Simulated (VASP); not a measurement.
The system is Si3C.

```
Si C
1.0
     2.61848    0.00000    0.00000
    -1.30924    2.26767    0.00000
     0.00000    0.00000    9.83561
Si C
3 1
Direct
  0.00000 0.00000 0.75000
  0.00000 0.00000 0.00000
  0.00000 0.00000 0.25000
  0.00000 0.00000 0.50000
```

- Program: VASP 6.6.1
- Task: relaxation of cell and atoms
- Functional: PBE
- Potentials or basis: VASP PAW PBE potentials, release 64 (Si, C)
- Cutoff: 600 eV
- k mesh: 6 × 6 × 2
- Occupations: gaussian, width 0.1 eV
- Spin: no spin polarisation

At the start: pressure -10.6 GPa; volume 14.60 Å³/atom.

Problem. Where does the relaxation end?

Solution. Over 15 steps the energy falls by 491.7 meV/atom and the volume is 12.78 Å³/atom (-12.5 %); space group P6/mmm (No. 191, to 0.05 Å).

Step by step:
```tsv
step	energy change (eV)	largest force (eV/Å)	pressure (GPa)	volume (Å³)
1	0.0000	1.9716	-10.59	58.40
2	-0.6103	1.7876	1.25	50.61
3	-0.6241	1.7224	4.92	49.22
4	-1.2051	1.8537	8.64	47.22
5	4.1467	17.9586	101.01	41.12
6	-1.1751	2.1715	10.55	46.68
7	-1.3332	1.7118	31.14	43.91
8	-1.4744	1.5260	16.03	45.51
9	-1.5061	0.2847	25.24	44.40
10	-1.5458	0.8219	20.25	44.94
11	-1.7450	1.7499	13.77	48.02
12	-1.7805	0.9060	14.80	47.16
13	-1.9648	0.0622	0.62	50.83
14	-1.9649	0.0802	0.36	50.91
15	-1.9667	0.0156	0.05	51.12
```

Final structure:
```yaml
crystal:
  lattice:
    - [2.58005, 0.00000, 0.00000]
    - [-1.29002, 2.23439, 0.00000]
    - [0.00000, 0.00000, 8.86710]
  atoms:
    - { symbol: Si, position: [0.00000, 0.00000, 0.71008] }
    - { symbol: Si, position: [0.00000, 0.00000, 0.00000] }
    - { symbol: Si, position: [0.00000, 0.00000, 0.28992] }
    - { symbol: C, position: [0.00000, 0.00000, 0.50000] }
```

Caveat: the k points lie up to 0.47 Å⁻¹ apart in the final cell.

Time and hardware: the PBE cell relaxation behind this (4 atoms in its input) took 1.7 min of wall time on one MPI rank of Intel Xeon 6975P-C (Granite Rapids). Command: `mpirun -np 1 vasp_std > vasp.out`. The host was shared with other jobs.

A second look at the settings:

There is a warning in the output of the VASP run above:

```
Your highest band is occupied at some k-points! Unless you are
performing a calculation for an insulator or semiconductor, without
unoccupied bands, you have included TOO FEW BANDS!! Please increase
the parameter NBANDS in file INCAR to ensure that the highest band
is unoccupied at all k-points. It is always recommended to include
a few unoccupied bands to accelerate the convergence of
molecular-dynamics runs (even for insulators or semiconductors),
since the presence of unoccupied bands improves wavefunction
prediction and helps to suppress 'band-crossings'.
```

With 12 bands the highest one wasn't always empty. A run without an empty band can't tell whether further states should be occupied, and if they should, its results are off.

So the calculation was run again with this line in the INCAR, all else as before:

```
NBANDS = 18
```

The warning no longer appears.

|  | first run | second run |
| --- | --- | --- |
| relaxed volume per atom (Å³) | 12.78 | 12.77 |
| relaxed length of the first cell vector (Å) | 2.580 | 2.580 |
| relaxed length of the third cell vector (Å) | 8.867 | 8.865 |

Here the values hardly move, which could only be known by checking.

Both runs used VASP 6.6.1, the later one in a build with local bug fixes. The second took 168 s on one core of an Intel Xeon Platinum 8375C, on a shared host.
